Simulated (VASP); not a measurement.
Here is a VASP 6.6.1 calculation.

INCAR

```
SYSTEM = MgO
PREC = Accurate
ENCUT = 600
EDIFF = 1E-6
ISMEAR = 0
SIGMA = 0.01
LREAL = .False.
LASPH = .True.
NELM = 120
ALGO = Normal
ISIF = 2
LWAVE = .False.
LCHARG = .False.
NBANDS = 15
GGA_COMPAT = .False.
```

The input KPOINTS:

```
regular mesh
0
Gamma
  10 10 10
  0 0 0
```

Contents of POSCAR:

```
MgO
1.0
    0.0000000000      2.1021674168      2.1021674168
    2.1021674168      0.0000000000      2.1021674168
    2.1021674168      2.1021674168      0.0000000000
Mg O
1 1
Direct
    0.0000000000      0.0000000000      0.0000000000
    0.5000000000      0.5000000000      0.5000000000
```

Potentials or basis: VASP PAW LDA potentials, release 64 (Mg_sv, O).

Run with:

```console
$ cat potpaw_LDA.64/Mg_sv/POTCAR potpaw_LDA.64/O/POTCAR > POTCAR
$ mpirun -np 1 vasp_std > vasp.out
```

**Question.** What does it give for the pressure?

**Answer.** -4.9 GPa.

**Question.** Estimate the band gap on the k mesh.

**Answer.** 4.73 eV, direct.

Caveat: the cutoff is under 1.25 times the usual one of these potentials, so pressure, stress and relaxed cells hold a basis-set (Pulay) error. Expect the measured gap to be larger: semilocal functionals such as LDA lack the derivative discontinuity.

A closer look at the VASP input:

There is a fault in the input of the VASP run above. ENCUT = 600 eV leaves little margin over the default cutoff (ENMAX) of the Mg_sv potential. An incomplete basis shows most in the stress, where it acts as a false pressure (Pulay stress), and so also in a relaxed cell. The usual choice for stresses is about 1.3 times the largest ENMAX.

So the calculation was run again with this line in the INCAR, and nothing else changed:

```
ENCUT = 650
```

|  | first run | second run |
| --- | --- | --- |
| pressure (GPa) | -4.94 | -5.32 |
| gap on the k mesh (eV) | 4.73 | 4.73 |

With the change the pressure falls by 0.38 GPa. As far as this setting goes, the second run's values are the better ones. The other settings and the input cell are as before, and weren't tested.

Both runs used VASP 6.6.1, the later one in a build with local bug fixes that don't change this comparison. The second took 7.7 s on one core of an Intel Xeon 6975P-C, on a shared host.
